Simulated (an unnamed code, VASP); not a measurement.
## Ni (Ni(100) film of 3 layers) in two plane-wave programs

Aim: how closely do two programs agree when they are given the same cell, functional and k mesh? The cell is taken from a series of runs on this material, whose earlier steps may have relaxed, scaled, displaced or heated it; both programs get it as it stands.

Method: plane waves, with VASP 6.6.1 beside it; PBE, in the unnamed code.

### 1. The starting structure

The cell holds 3 atoms: 3 Ni. Cell: a = 2.420 Å, b = 2.420 Å, c = 30.840 Å, α = 90.0°, β = 90.0°, γ = 90.0°. It derives from Ni. Vacuum lies along c.

### 2. The unnamed code: zone-centre phonons, PBE

The unnamed code runs on its PAW soft_1 files.

Second derivatives magnify differences that forces hide, and they need a tight electronic threshold.

The input, input.yaml:

```yaml
crystal:
  lattice:
    - [2.4198346145, 0.0, 0.0]
    - [0.0, 2.4198346145, 0.0]
    - [0.0, 0.0, 30.8399999296]
  atoms:
    - { symbol: Ni, position: [0.0, 0.0, 0.1780481476], spin: 0.84 }
    - { symbol: Ni, position: [0.5, 0.5, 0.2354085608], spin: 0.75 }
    - { symbol: Ni, position: [0.0, 0.0, 0.2927689741], spin: 0.84 }
  periodic: [true, true, false]
kpoints:
  mp_grid: { grid: [6, 6, 1] }
hamiltonian:
  xc: pbe
  pseudopotentials: { kind: paw, paw: { folder: soft_1 } }
scf:
  occupations: { method: gaussian, width: 0.15 }
output:
  eigenvalues: true
  populations: true
magnetization:
  spin_polarized: true
phonons:
  method: dfpt
  qmesh: [2, 2, 1]
  temperatures: { t_max: 1000, t_step: 50 }
  qpath:
    path: [[0.0, 0.0, 0.0], [0.0, 0.5, 0.0], [0.5, 0.5, 0.0], [0.0, 0.0, 0.0]]
    npoints: 10
```

The run is started by

```sh
$ dft run input.yaml --threads 8 --pin off --max-ram 20480MiB --backend cpu --events-out ev --progress --plain --runs-dir out
```

Numbers of over 12 decimals in the logs are rounded to 6 here.

Output:

```text
Warning: crystal.symmetry: narrowed to the stabiliser of the run's FFT grids — unitary ops 16 → 8. A phonons.method: dfpt run fills in the rows of the dynamical matrix that it does not solve by its symmetry operations, which is exact only for operations that map its FFT grids onto themselves: filled in by any other, the frequencies could depend on the order in which like atoms are typed, or, by more than the grids' own error, on where the crystal sits among the grids' points. Excluded: 8 operations. The run can therefore solve more perturbations, solve them on more k-points, or both, and cost more. [rest of the remark cut]
Engine: dft, aarch64-unknown-linux-gnu
Pseudopotentials: kind: paw
Pseudopotential: Ni, paw, valence charge 18, recommended cutoff 420 eV (normal), soft_1/Ni.paw
Functional definition: PBE
  parameter kappa = 0.804
  parameter beta = 0.066725
  exchange = pbe_x(kappa = kappa, mu = beta*pi^2/3)
  correlation = pbe_c(beta = beta)
Crystal: 3 atoms, lattice volume = 180.587 Å³
Basis set: ecut = 420 eV, 3447 PW (Γ), exchange–correlation on 36×36×432 points (8 copies of the dense FFT grid, shifted against one another)
Bands: 34, of which v1, the nominal top of the filled ones, is band 27 counted from 1 (26 counted from 0)
Symmetry: 16 space group operations
Space group: P4/mmm (ITA 123), of the structure as read, at distance tolerance 5.7e-5 Å
Magnetic group: BNS 123.339 (UNI 999), of the structure as read, at distance tolerance 5.7e-5 Å
k-points: 10 of 36
Non-local potential: Ni, projectors of the file, l = 0: 3, l = 1: 2, l = 2: 3, l = 3: 1
PAW form: soft (Blöchl's): semilocal exchange-correlation on the pseudo side does not see the compensation charge
PAW one-centre angular grid: Ni, 590 points (default); XC on 64 Gauss nodes
Initial density: superposition of atomic densities (neutral atoms: chi_scale 0, normalization atom)
Starting moments: Σ|m| = 2.43 μB on 3 of 3 sites
Initial wavefunctions: pseudopotential atomic-orbital guess
Functional: x = pbe(κ = 0.804, μ = 0.219515), c = pbe(β = 0.066725)
SCF 1 converged in 15 iterations: F = -17517.507153 eV  dr2 = 1.06e-9
  greatest PAW one-centre occupation: 1.001 electrons in one spin orbital (limit 2), on the Ni atom at site 2 (counted from 0), in its partial waves of l = 1
a single point of the input's cell can leave the moments in the input for a lower state (scf.lower_state_search): this run first made a single point of its cell. This run's own SCFs start from the density of the state that the single point found, with the moments in the input. The single point stayed on the moments in the input.
k-points: 10 of 36 (irreducible under 8 space group operations)
Initial density: read from a saved state, or passed on in memory by an earlier SCF of this step, an earlier step, the calling program or the single point that the run made first
Starting moments: Σ|m| = 2.43 μB on 3 of 3 sites; this step starts from the density that it was given
iter 1 solved again at ethr=1.29e-6 eV; its pass at ethr=3.10e-3 eV (dr2=6.96e-4 eV) is discarded
SCF iter   1: F=—  HF=-17517.507092 eV  |F-HF|=—  |Δ(HF+E_count)|=         —  Δρ=9.15e-7 (↑9.15e-7 ↓6.15e-7)  dr2=4.62e-9  dr2_m=1.46e-10  M=1.932 μB ∫|m|=2.240 μB  β_m=0.65  ethr=1.29e-6  ⟨swp⟩=4.5  Hψ=7001  notcnv=0
eigensolver tolerance schedule: the retry pair's looser diagonalisation over-reported the residual by 150439.89 of it (diagonalisation noise at an unbounded share of the residual, at the tolerance the schedule requests for it); recorded, not acted on — ethr = c·dr2/N_el stays at c = 1.0e-1
preconditioner: auto → LDOS  [metal: Δε(μ)=0.032 eV  Ē_g=6.964 eV  σ=0.150 eV  W_gap=0.12  n_scr=14 (ndim 8)  ℏωp=15.1 eV  f_vac=0.768  D(μ)=4.75/eV (n_scr^D=20)]
spin=Collinear: LDOS preconditioning applied to the charge; magnetization (m = ρ↑ − ρ↓) channel mixes plain (no charge-response kernel on spin).
SCF iter   2: F=—  HF=-17517.507153 eV  |F-HF|=—  |Δ(HF+E_count)|=   6.14e-5  Δρ=2.13e-6 (↑2.13e-6 ↓1.70e-6)  dr2=1.53e-8  dr2_m=1.36e-10  M=1.932 μB ∫|m|=2.240 μB  β_m=0.30  ethr=8.56e-12  ⟨swp⟩=7.0  Hψ=3020  notcnv=0
SCF iter   3: F=—  HF=-17517.507153 eV  |F-HF|=—  |Δ(HF+E_count)|=   2.43e-9  Δρ=5.96e-7 (↑5.96e-7 ↓3.58e-7)  dr2=1.06e-9  dr2_m=5.32e-11  M=1.932 μB ∫|m|=2.240 μB  β_m=0.32  ethr=8.56e-12  ⟨swp⟩=2.8  Hψ=1302  notcnv=0
SCF iter   4: F=—  HF=-17517.507153 eV  |F-HF|=—  |Δ(HF+E_count)|=  8.88e-10  Δρ=2.45e-7 (↑2.45e-7 ↓1.33e-7)  dr2=1.86e-10  dr2_m=1.79e-11  M=1.932 μB ∫|m|=2.240 μB  β_m=0.66  ethr=1.97e-12  ⟨swp⟩=3.5  Hψ=1478  notcnv=0
SCF iter   5: F=—  HF=-17517.507153 eV  |F-HF|=—  |Δ(HF+E_count)|=  4.00e-10  Δρ=1.18e-7 (↑6.84e-8 ↓1.18e-7)  dr2=4.64e-11  dr2_m=4.60e-12  M=1.932 μB ∫|m|=2.240 μB  β_m=0.57  ethr=1.00e-12  ⟨swp⟩=2.5  Hψ=1270  notcnv=0
SCF iter   6: F=—  HF=-17517.507153 eV  |F-HF|=—  |Δ(HF+E_count)|=  4.37e-11  Δρ=7.28e-8 (↑7.28e-8 ↓5.13e-8)  dr2=2.96e-11  dr2_m=2.56e-12  M=1.932 μB ∫|m|=2.240 μB  β_m=0.55  ethr=1.00e-12  ⟨swp⟩=1.8  Hψ=831  notcnv=0
SCF iter   7: F=—  HF=-17517.507153 eV  |F-HF|=—  |Δ(HF+E_count)|=  3.64e-11  Δρ=7.44e-8 (↑7.44e-8 ↓4.39e-8)  dr2=2.46e-11  dr2_m=1.14e-12  M=1.932 μB ∫|m|=2.240 μB  β_m=0.53  ethr=1.00e-12  ⟨swp⟩=1.7  Hψ=815  notcnv=0
SCF iter   8: F=—  HF=-17517.507153 eV  |F-HF|=—  |Δ(HF+E_count)|=  7.46e-10  Δρ=5.01e-8 (↑5.01e-8 ↓3.47e-8)  dr2=1.08e-11  dr2_m=2.35e-13  M=1.932 μB ∫|m|=2.240 μB  β_m=0.77  ethr=1.00e-12  ⟨swp⟩=1.4  Hψ=727  notcnv=0
SCF iter   9: F=—  HF=-17517.507153 eV  |F-HF|=—  |Δ(HF+E_count)|=  7.86e-10  Δρ=1.05e-8 (↑1.05e-8 ↓7.52e-9)  dr2=4.56e-13  dr2_m=8.59e-14  M=1.932 μB ∫|m|=2.240 μB  β_m=0.64  ethr=1.00e-12  ⟨swp⟩=1.5  Hψ=787  notcnv=0
SCF iter  10: F=-17517.507153 eV  HF=-17517.507153 eV  |F-HF|=8.37e-11  |Δ(HF+E_count)|=  2.55e-11  Δρ=3.76e-8 (↑2.88e-8 ↓3.76e-8)  dr2=3.86e-12  dr2_m=1.70e-13  M=1.932 μB ∫|m|=2.240 μB  ethr=1.00e-12  ⟨swp⟩=13.2  Hψ=4667  notcnv=0
SCF 2 converged in 10 iterations: F = -17517.507153 eV  dr2 = 3.86e-12
phonons: the bands overlap, so this run is a metal and interpolates without the dipole-dipole term. If the crystal is really an insulator or semiconductor, its LO-TO splitting is missing
NSCF: frozen V_eff on 10 k-points
WARN: eigensolver did not converge (σ=↑ k=5): 1 band(s) unlocked after 2 eigensolves, warm-restarted (20 sweeps on the last) at ethr=2.63e-12 eV (storage-precision floor; scheduled 1.00e-12 eV) (lowest unlocked band 33, counted from 0; max residual 5.72e-5 eV among the unlocked bands, 5.72e-5 eV over every band; other slots of this pass that fall short are told together in one closing line; warning suppressed until the next SCF loop or pass starts)
WARN: eigensolver did not converge in 9 slots of this pass, the one above among them; of largest residual over every band (σ=↓ k=9): 1 band(s) unlocked (lowest unlocked band 33, counted from 0; max residual 9.85e-4 eV among the unlocked bands, 9.85e-4 eV over every band); of lowest unlocked band (σ=↑ k=5): band 33
NSCF: frozen V_eff on 16 k-points
DFPT response loops at q = (0, 0, 0) (fractional): preconditioner auto → none (partly filled bands, converged f_vac=0.768); β = 0.30; Anderson in place of MSR1
NSCF: frozen V_eff on 32 k-points
DFPT response loops at q = (0, -0.5, 0) (fractional): mixed as the last ones told, above
NSCF: frozen V_eff on 32 k-points
DFPT response loops at q = (-0.5, -0.5, 0) (fractional): mixed as the last ones told, above
SCF converged after 10 iterations
Magnetization: 1.9324 μB (27.9662 up, 26.0338 down)
Absolute magnetization: 2.2432 μB (∫|ρ↑−ρ↓|, with the PAW one-centre terms)
Spin contamination: 0.0255 ħ² per cell (⟨S²⟩ above its minimum at these occupations)
Per-site moments (μB) at R_I (Å): [(0.699146, 0.998182), (0.673053, 0.998182), (0.699146, 0.998182)]
Free energy (F): -17517.507153 eV
Harris-Foulkes:  -17517.507153 eV  (|F-HF|=8.37e-11)
Internal energy: -17517.453691 eV  (E = F + TS)
E sigma→0 (E₀):  -17517.480422 eV
Entropy (-TS):   -0.053462 eV (-17.821 meV/atom)
Fermi energy:    -4.967110 eV
--- Per-component energies (eV) ---
  E_band       = -2090.529302
  E_kinetic    = 1017.116236
  E_local      = -278925.033718  (includes V_loc(G=0)·N_el)
  E_nonlocal   = -348.029667
  E_hartree    = 139202.121003
  E_xc         = -335.946529
  E_vxc        = -433.198274  (∫ρ·V_xc dr)
  E_paw        = -4974.928537  (= ΣΔE_a)
  E_vpaw       = -1805.628653  (= ΣTr[D̂ρ^β])
  E_aug_tail   = 0.003073  (compensation charges beyond the density's cutoff)
  E_ewald      = 126847.244448
  E_smearing   = -0.053462  (= −TS)
  E_closure    = 0.000000  (closes the sum)
  Σ components = -17517.507153   (vs F -17517.507153, Δ=0.00e0)
--- Band table (eV; the first three rows and the last of 20) ---
  k-point 0 ↑: bands = [... 23 lower, -6.0828, -5.9926, -5.5722, -5.5628, -5.4978, -5.4978, -5.4367, -3.6652, ... 3 higher]
  k-point 1 ↑: bands = [... 23 lower, -6.3164, -6.0973, -5.8907, -5.8418, -5.5995, -5.4391, -4.4611, -2.2381, ... 3 higher]
  k-point 2 ↑: bands = [... 23 lower, -6.2212, -6.0293, -5.7251, -5.6267, -5.5925, -5.5650, -2.7196, 0.2328, ... 3 higher]
  k-point 9 ↓: bands = [... 23 lower, -4.8687, -4.4747, -4.1759, -4.1755, -0.6544, -0.6544, 2.7110, 2.7110, ... 3 higher]
  ° read free of the cell's end (the report's vacuum.weakly_bound_levels)
--- Phonons (Γ-DFPT): 6 representative perturbations + reference (Σ response iterations 75) ---
  ASR residual: 1.168e-4 → 0.000e0 eV/Å²; symmetrization residual: 1.329e-6 eV/Å²
  The last average, over the group as it would stand without the narrowing to the FFT grids, took up to 2.132e-7 eV/Å² of the zone centre's force constants
  ASR residual per site (eV/Å²): 5.54e-5 1.17e-4 5.58e-5
  Γ frequencies (cm⁻¹): 0.00 0.00 0.00 111.59 111.59 168.50 192.23 192.23 254.46
--- Phonons (arbitrary-q DFPT): 3 irreducible q on the 2×2×1 mesh ---
  q = [0.0000, 0.0000, 0.0000] (star 1, of the zone-centre solve; hermiticity 2.85e-7, symmetrization 1.34e-11, taken by the last average 2.29e-8): -0.00 -0.00 0.00 111.59 111.59 168.50 192.23 192.23 254.46
  q = [0.0000, -0.5000, 0.0000] (star 2, 9 solved perturbations in 144 linear systems a pass and spin channel, the states on 16 of 36 k-point pairs; hermiticity 3.74e-7, symmetrization 9.41e-14, taken by the last average 1.21e-8): 82.98 88.55 140.60 142.59 156.82 168.41 242.37 273.35 307.73
  q = [-0.5000, -0.5000, 0.0000] (star 1, 6 solved perturbations in 78 linear systems a pass and spin channel, the states on 16 of 36 k-point pairs; hermiticity 2.80e-7, symmetrization 4.25e-10, taken by the last average 3.00e-8): 176.34 182.72 197.74 221.84 221.84 230.60 230.60 282.51 282.51
  sum rule: each row above includes the acoustic sum rule's correction from the zone centre's row sums; it moved no ω² by more than (0.74 cm⁻¹)²
  mesh force constants: q→R imaginary residual 1.02e-17; ASR residual 1.168e-4 → 0.000e0 eV/Å²; symmetrization residual 3.553e-15 eV/Å²
  interpolated dispersion: 31 rows × 9 modes
  density of states and harmonic sums: on the 26×26×1 q-mesh, interpolated from the force constants of a 2×2×1 supercell (no non-analytic term)
  largest difference from the sums on the solved wave vectors: F 1.30e-1 eV, S 1.95e-4 and C_V 6.42e-5 eV/K
  zero-point energy: 0.101439 eV/cell   skipped modes (ω ≤ 0): 3   left out of the sums: 4.93e-4 of the cell's modes: C_V's classical limit lies that fraction below 3 k_B per atom; for a crystal, a wire or a layer, F and S can be off by more, and a phonons.interpolated_qmesh denser along its periods is the remedy for the sampling
--- Löwdin populations: 3 sites ---
  site symbol       q [e]    m [muB]
     0     Ni     17.8096     0.6844
     1     Ni     17.7661     0.6567
     2     Ni     17.8096     0.6844
  spilling = 0.011385 (of n_electrons = 54.000000)
```

The job ended after 3.9 min (8 threads of Arm Neoverse N1, shared host; peak memory 2.4 GiB).

(Continued in part 2 of 2.)

[Lines on the potential files, build, host, timing and source positions are cut from VASP's logs without a mark.]

[Logs are printed without paths, hosts, clocks, repeated set-up lines and the standing remarks that a program may print on its own settings, such as how far it seeks lower states.]

[Hosts, paths, dates, database ids (printed as entryN), source tags and the programs' standing remarks are cut or masked in the printed files.]

[VASP runs that did not converge can be left out without a line of their own.]
